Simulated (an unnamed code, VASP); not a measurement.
## One calculation of Sr3O2, two programs

```
CELL_PARAMETERS angstrom
4.23054 0.00000 0.00000
0.00000 4.23054 0.00000
0.00000 0.00000 4.23054
ATOMIC_POSITIONS crystal
Sr 0.00000 0.50000 0.50000
Sr 0.50000 0.00000 0.50000
Sr 0.50000 0.50000 0.00000
O 0.50000 0.50000 0.50000
O 0.00000 0.00000 0.00000
```

Alike in both runs: task relaxation of cell and atoms; functional PBE; k mesh 4 × 4 × 4; occupations gaussian, width 0.1 eV; no spin polarisation.

|  | VASP | unnamed code |
| --- | --- | --- |
| version | VASP 6.6.1 | unnamed code |
| potentials or method | VASP PAW PBE potentials, release 64 (Sr_sv, O), cutoff 600 eV | scalar-relativistic, plane waves, PAW |
| valence electrons in the cell | 42 | 42 |

The unnamed code gave:

```
gap on the k mesh at the Fermi level, each at its own relaxed structure (eV) : none
relaxed volume (Å³/atom)                                                     : 25.41
relaxed cell length with the largest relative difference (Å)                 : 5.027
```

Problem. Estimate VASP's values.

Solution. gap on the k mesh at the Fermi level, each at its own relaxed structure (eV): none; relaxed volume (Å³/atom): 25.04; relaxed cell length with the largest relative difference (Å): 5.003.

A gap of «none» marks a metal or a gap that the smearing closes.

The k mesh is coarse, so the values compare programs but aren't converged. Noted on VASP's run: the volume moved by over 15 %; too few bands were computed for a metal, which may touch its energy and stress.

Run times:

|  | VASP | unnamed code |
| --- | --- | --- |
| wall time | not given | 21 s |
| run on | 1 core | 1 thread |
| processor | AMD EPYC 7R13 | Arm Neoverse V1 |
| launch command | `mpirun -np 1 vasp_std > vasp.out` | `dft run input.yaml --threads 1 --pin off --max-ram 2048MiB --backend cpu --events-out ev --progress --plain --runs-dir out` |

Each run was timed once on a host shared with other jobs, which can slow it. The unnamed code's time covers its whole relaxation, of 9 steps. The unnamed code was a development build.

A second look at the settings:

There is a warning in the output of the VASP run above:

```
Your highest band is occupied at some k-points! Unless you are
performing a calculation for an insulator or semiconductor, without
unoccupied bands, you have included TOO FEW BANDS!! Please increase
the parameter NBANDS in file INCAR to ensure that the highest band
is unoccupied at all k-points. It is always recommended to include
a few unoccupied bands to accelerate the convergence of
molecular-dynamics runs (even for insulators or semiconductors),
since the presence of unoccupied bands improves wavefunction
prediction and helps to suppress 'band-crossings'.
```

With 25 bands the highest one wasn't always empty. A run without an empty band can't tell whether further states should be occupied, and if they should, its results are off.

So the calculation was run again with this line in the INCAR, all else as before:

```
NBANDS = 35
```

The warning no longer appears.

|  | first run | second run |
| --- | --- | --- |
| relaxed volume per atom (Å³) | 25.04 | 24.99 |
| relaxed length of the first cell vector (Å) | 5.003 | 5.000 |

Here the values hardly move, which could only be known by checking.

Both runs used VASP 6.6.1, the later one in a build with local bug fixes.
